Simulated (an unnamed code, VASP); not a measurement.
# Cross-check of TiSe2 between VASP and the unnamed code, part 2 of 2

One calculation is typed for both programs; each brings its own data sets. How far apart do they land? The cell is taken from a series of runs on this material, whose earlier steps may have relaxed, scaled, displaced or heated it; both programs get it as it stands.

VASP 6.6.1 and the unnamed code.

So far: The starting structure; VASP: zone-centre phonons, PBEsol.

## 3. The unnamed code: zone-centre phonons, PBEsol

Level of this step: the unnamed code beside VASP: Kohn-Sham DFT, plane waves, PBEsol (unnamed code).

The unnamed code runs on its PAW soft_1 files.

The same cell, functional, mesh and smearing now go to the unnamed code, which takes its cutoff from its data sets.

Input file input.yaml:

```yaml
crystal:
  lattice:
    - [3.466020114, 0.0, 0.0]
    - [-1.733010057, 3.1217279275, 0.0]
    - [0.0, 0.0, 29.9272]
  atoms:
    - { symbol: Ti, position: [0.0, 0.0, 0.3341441899] }
    - { symbol: Se, position: [0.3306640663, 0.6613281325, 0.3849524046] }
    - { symbol: Se, position: [0.6693359337, 0.3386718675, 0.2833359752] }
  periodic: [true, true, false]
kpoints:
  mp_grid: { grid: [15, 15, 1] }
hamiltonian:
  xc: pbesol
  pseudopotentials: { kind: paw, paw: { folder: soft_1 }, xc_functional: pbe }
scf:
  occupations: { method: methfessel_paxton, width: 0.2 }
output:
  eigenvalues: true
phonons:
  method: dfpt
```

Started as:

```sh
$ dft run input.yaml --threads 4 --pin off --max-ram 16384MiB --backend cpu --events-out ev --progress --plain --runs-dir out
```

Numbers of over 12 decimals in the logs are rounded to 6 here.

What it wrote:

```text
Warning: crystal.symmetry: narrowed to the stabiliser of the run's FFT grids — unitary ops 4 → 2. A phonons.method: dfpt run fills in the rows of the dynamical matrix that it does not solve by its symmetry operations, which is exact only for operations that map its FFT grids onto themselves: filled in by any other, the frequencies could depend on the order in which like atoms are typed, or, by more than the grids' own error, on where the crystal sits among the grids' points. Excluded: 2 operations. The run can therefore solve more perturbations, solve them on more k-points, or both, and cost more. [rest of the remark cut]
Engine: dft, aarch64-unknown-linux-gnu
Pseudopotentials: kind: paw
Pseudopotential: Ti, paw, valence charge 12, recommended cutoff 420 eV (normal), soft_1/Ti.paw
Pseudopotential: Se, paw, valence charge 16, recommended cutoff 420 eV (normal), soft_1/Se.paw
Functional definition: PBEsol
  exchange = pbesol_x
  correlation = pbesol_c
Crystal: 3 atoms, lattice volume = 323.811 Å³
Basis set: ecut = 420 eV, 6267 PW (Γ), exchange–correlation on 48×48×432 points (8 copies of the dense FFT grid, shifted against one another)
Bands: 27, of which v1, the nominal top of the filled ones, is band 22 counted from 1 (21 counted from 0)
Symmetry: 4 space group operations
k-points: 64 of 225 (irreducible under 2 space group operations, time reversal used)
Non-local potential: Ti, projectors of the file, l = 0: 3, l = 1: 2, l = 2: 3, l = 3: 1
Non-local potential: Se, projectors of the file, l = 0: 2, l = 1: 2, l = 2: 3, l = 3: 1
PAW form: soft (Blöchl's): semilocal exchange-correlation on the pseudo side does not see the compensation charge
PAW frozen core: Ti, regenerated for the run's functional, and the local potential with it (the file was generated under x = pbe(κ = 0.804, μ = 0.219515), c = pbe(β = 0.066725))
PAW frozen core: Se, regenerated for the run's functional, and the local potential with it (the file was generated under x = pbe(κ = 0.804, μ = 0.219515), c = pbe(β = 0.066725))
PAW one-centre angular grid: Ti, 590 points (default); XC on 64 Gauss nodes
PAW one-centre angular grid: Se, 590 points (default); XC on 64 Gauss nodes
Initial density: superposition of atomic densities (neutral atoms: chi_scale 0, normalization atom)
Initial wavefunctions: pseudopotential atomic-orbital guess
Functional: x = pbesol(κ = 0.804, μ = 0.123457), c = pbesol(β = 0.046)
SCF iter   1: F=—  HF=-13326.229750 eV  |F-HF|=—  |Δ(HF+E_count)|=         —  Δρ=2.38e-2  dr2=2.23e0  ethr=3.10e-3  ⟨swp⟩=11.3  Hψ=10020  notcnv=0
preconditioner: auto → LDOS  [insulator: Δε(μ)=0.143 eV  Ē_g=7.648 eV  σ=0.200 eV  W_gap=0.51  n_scr=18 (ndim 8)  ℏωp=8.3 eV  f_vac=0.767  D(μ)=0.33/eV (n_scr^D=4)  ε∞_Penn≈2.2  β→1.0]
SCF iter   2: F=—  HF=-13327.233425 eV  |F-HF|=—  |Δ(HF+E_count)|=    1.00e0  S|Δr|=    0.00e0  Δρ=5.11e-2  dr2=1.16e1  ethr=3.10e-3  ⟨swp⟩=4.3  Hψ=4942  notcnv=0  defer=6  recentre
SCF iter   3: F=—  HF=-13325.720210 eV  |F-HF|=—  |Δ(HF+E_count)|=    1.51e0  S|Δr|=    0.00e0  Δρ=1.02e-2  dr2=4.42e-1  ethr=3.10e-3  ⟨swp⟩=4.0  Hψ=4466  notcnv=0  defer=6
SCF iter   4: F=—  HF=-13325.648247 eV  |F-HF|=—  |Δ(HF+E_count)|=   7.20e-2  S|Δr|=    0.00e0  Δρ=2.02e-3  dr2=1.78e-2  ethr=1.00e-3  ⟨swp⟩=2.6  Hψ=3023  notcnv=0  defer=4
SCF iter   5: F=—  HF=-13325.641083 eV  |F-HF|=—  |Δ(HF+E_count)|=   7.16e-3  S|Δr|=    0.00e0  Δρ=2.48e-4  dr2=1.50e-4  ethr=4.06e-5  ⟨swp⟩=3.0  Hψ=2801  notcnv=0  defer=4
SCF iter   6: F=—  HF=-13325.641121 eV  |F-HF|=—  |Δ(HF+E_count)|=   3.85e-5  S|Δr|=    0.00e0  Δρ=6.19e-5  dr2=1.36e-5  ethr=3.41e-7  ⟨swp⟩=3.3  Hψ=3983  notcnv=0  defer=4
SCF iter   7: F=—  HF=-13325.641123 eV  |F-HF|=—  |Δ(HF+E_count)|=   2.27e-6  S|Δr|=    0.00e0  Δρ=2.20e-5  dr2=1.45e-6  ethr=3.09e-8  ⟨swp⟩=2.8  Hψ=3424  notcnv=0  defer=4
SCF iter   8: F=—  HF=-13325.641180 eV  |F-HF|=—  |Δ(HF+E_count)|=   5.62e-5  S|Δr|=    0.00e0  Δρ=3.66e-6  dr2=5.32e-8  ethr=3.29e-9  ⟨swp⟩=3.2  Hψ=3674  notcnv=0  defer=4
SCF iter   9: F=—  HF=-13325.641180 eV  |F-HF|=—  |Δ(HF+E_count)|=   2.58e-8  S|Δr|=    0.00e0  Δρ=4.85e-7  dr2=7.26e-10  ethr=1.21e-10  ⟨swp⟩=3.8  Hψ=3751  notcnv=0  defer=4
SCF iter  10: F=—  HF=-13325.641180 eV  |F-HF|=—  |Δ(HF+E_count)|=   4.02e-9  S|Δr|=    0.00e0  Δρ=8.06e-8  dr2=1.32e-11  ethr=1.65e-12  ⟨swp⟩=3.2  Hψ=3529  notcnv=0  defer=4
SCF iter  11: F=-13325.641180 eV  HF=-13325.641180 eV  |F-HF|=6.37e-11  |Δ(HF+E_count)|=  8.88e-10  S|Δr|=    0.00e0  Δρ=1.86e-8  dr2=1.28e-12  ethr=1.00e-12  ⟨swp⟩=13.1  Hψ=11842  notcnv=0
SCF 1 converged in 11 iterations: F = -13325.641180 eV  dr2 = 1.28e-12
  greatest PAW one-centre occupation: 1.000 electrons in one spin orbital (limit 2), on the Se atom at site 2 (counted from 0), in its partial waves of l = 2
DFPT response loops at Γ: preconditioner auto → none (partly filled bands, converged f_vac=0.774); β = 0.50; Broyden in place of MSR1
SCF converged after 11 iterations
Stability not checked: this state was not tested for a lower state beside it, because cold or Methfessel-Paxton smearing, or corrected tetrahedra, fill the levels in a way that the test cannot read (fill_not_monotonic; see scf.lower_state_search)
Free energy (F): -13325.641180 eV
Harris-Foulkes:  -13325.641180 eV  (|F-HF|=6.37e-11)
Internal energy: -13325.643140 eV  (E = F + TS)
E sigma→0 (E₀):  -13325.641670 eV
Entropy (-TS):   0.001961 eV (0.654 meV/atom)
Fermi energy:    -5.381941 eV
--- Per-component energies (eV) ---
  E_band       = -1580.511696
  E_kinetic    = 500.630695
  E_local      = -101548.202063  (includes V_loc(G=0)·N_el)
  E_nonlocal   = -644.800403
  E_hartree    = 50493.825544
  E_xc         = -284.418338
  E_vxc        = -325.612138  (∫ρ·V_xc dr)
  E_paw        = -5188.775846  (= ΣΔE_a)
  E_vpaw       = -550.178021  (= ΣTr[D̂ρ^β])
  E_aug_tail   = -0.000813  (compensation charges beyond the density's cutoff)
  E_ewald      = 43343.941795
  E_core_change = 2.156288  (= ΣΔE_core)
  E_smearing   = 0.001961  (= −TS)
  E_closure    = -0.000000  (closes the sum)
  Σ components = -13325.641180   (vs F -13325.641180, Δ=0.00e0)
--- Band table (eV; the first three rows and the last of 64) ---
  k-point 0: bands = [... 18 lower, -7.5362, -6.7309, -5.0604, -5.0397, -4.8710, -4.7649, -4.5314, -1.8302, ... 1 higher]
  k-point 1: bands = [... 18 lower, -7.5202, -6.5819, -5.7225, -5.2283, -4.8624, -4.4289, -4.3239, -2.1154, ... 1 higher]
  k-point 2: bands = [... 18 lower, -7.4793, -6.6296, -6.3541, -5.6076, -4.9182, -4.1200, -4.0624, -2.6011, ... 1 higher]
  k-point 63: bands = [... 18 lower, -8.1482, -7.9939, -7.8040, -7.0150, -4.5650, -4.0892, -3.6862, -2.8792, ... 1 higher]
--- Phonons (Γ-DFPT): 9 representative perturbations + reference, on 64 of 225 k-points (Σ response iterations 43) ---
  ASR residual: 2.736e-5 → 0.000e0 eV/Å²; symmetrization residual: 1.756e-5 eV/Å²
  The last average, over the group as it would stand without the narrowing to the FFT grids, took up to 4.278e-6 eV/Å² of the zone centre's force constants
  ASR residual per site (eV/Å²): 2.61e-5 1.66e-5 2.74e-5
  Γ frequencies (cm⁻¹): 0.00 0.00 0.00 122.72 134.47 135.78 138.00 189.74 294.24
  non-analytic LO–TO correction: not included (Born effective charges unavailable; polar crystals: no LO–TO splitting at Γ)
```

Elapsed: 5.1 min, on 4 threads of Arm Neoverse N1, shared host; peak memory 2.1 GiB.

## 4. Differences

Known differences besides the potentials themselves: the unnamed code cuts the interaction across the vacuum, VASP repeats the sheet with a dipole correction (LDIPOL); the data sets hold 44 valence electrons in the unnamed code (on its PAW soft_1 files) and 24 in VASP; the cutoff is 420 eV in the unnamed code and 500 eV in VASP; the unnamed code makes its cores anew for this functional, VASP keeps those of its PBE data sets. Total energies have different zeros and are not compared.

Both answers:

```tsv
quantity	unnamed code	VASP	difference
frequency 1 of the sorted lists (cm⁻¹)	0.0	-139.8	+139.8
```

That frequency is where the two lists differ most. Here are all the zone-centre modes by rising frequency (cm⁻¹; imaginary ones negative). Three are rigid translations and should lie at zero:

```tsv
program	modes
unnamed code	0.0, 0.0, 0.0, 122.7, 134.5, 135.8, 138.0, 189.7, 294.2
VASP	-139.8, -0.7, -0.5, 126.2, 135.9, 138.1, 138.6, 190.3, 426.0
```

Not compared: the zone-centre modes one by one (VASP has an acoustic mode far from zero). Where the cell holds vacuum, a pressure given here is an average over it and none of the material.

## 5. Results

| Item | Value |
| --- | --- |
| difference in frequency 1 of the sorted lists (zone-centre phonons, PBEsol) | 140 cm⁻¹ |

In words: The difference in frequency 1 of the sorted lists is 140 cm⁻¹ (zone-centre phonons, PBEsol). The data sets hold unlike numbers of valence electrons (44 in the unnamed code and 24 in VASP), so part of the differences may come from the potentials. What causes the difference of the zone-centre phonons, PBEsol pair stays open here. How closely two codes agree says nothing of how well the functional describes the real material.

## A fault in the set-up: the dipole correction in a response run

The run discussed here is from an earlier part, so its input isn't shown above.

The input of VASP's phonon run of TiSe2 at PBEsol combines linear response (IBRION = 8) with the dipole correction (LDIPOL). VASP doesn't warn of that, but in this version the combination can spoil the modes that move atoms along the normal. The modes show it: a free slab can be moved in any direction at no cost, so three of them must be zero, yet only two lie within 10 cm⁻¹ of zero.

The rerun leaves the dipole correction out. Changes to INCAR:

```diff
-LDIPOL = .TRUE.
-IDIPOL = 3
-DIPOL = 0.5 0.5 0.334
-LVHAR = .TRUE.
-KPAR = 2
+KPAR = 16
```

KPAR shares the k points among the ranks. The runs of the test:

| run | LDIPOL |
| --- | --- |
| first run | on |
| rerun | off |
| finite displacements | on |

The modes in cm⁻¹, with imaginary ones negative and each column sorted, so that a row need not be the same vibration throughout:

| no. | first run | rerun | finite displacements | unnamed code, unchanged |
| --- | --- | --- | --- | --- |
| 1 | -139.8 | -0.9 | -0.4 | 0.0 |
| 2 | -0.7 | -0.5 | -0.2 | 0.0 |
| 3 | -0.5 | 0.0 | 0.0 | 0.0 |
| 4 | 126.2 | 125.8 | 125.6 | 122.7 |
| 5 | 135.9 | 135.9 | 136.3 | 134.5 |
| 6 | 138.1 | 136.0 | 136.7 | 135.8 |
| 7 | 138.6 | 138.6 | 138.5 | 138.0 |
| 8 | 190.3 | 190.2 | 190.1 | 189.7 |
| 9 | 426.0 | 294.9 | 295.0 | 294.2 |

Finite displacements (IBRION = 6) are an independent check, and do work with the dipole correction. Row by row, the rerun and that check differ by at most 0.7 cm⁻¹. The first run was on 2 MPI ranks of Intel Xeon 6975P-C (Granite Rapids), shared host. The new runs used another build of VASP 6.6.1, on 16 MPI ranks of AMD EPYC (Zen 4) in a virtual machine, shared host.

Row by row, the first run and the rerun differ most at no. 1 (-139.8 against -0.9 cm⁻¹) and no. 9 (426.0 against 294.9 cm⁻¹). Row by row, the rerun and the unnamed code differ by at most 3.2 cm⁻¹. These values supersede the first ones. Other numbers and conclusions above still rest on the first settings, and may be off too.

[Lines on the potential files, build, host, timing and source positions are cut from VASP's logs without a mark.]

[Logs are printed without paths, hosts, clocks, repeated set-up lines and the standing remarks that a program may print on its own settings, such as how far it seeks lower states.]

[Hosts, paths, dates, database ids (printed as entryN), source tags and the programs' standing remarks are cut or masked in the printed files.]

[VASP runs that did not converge can be left out without a line of their own.]
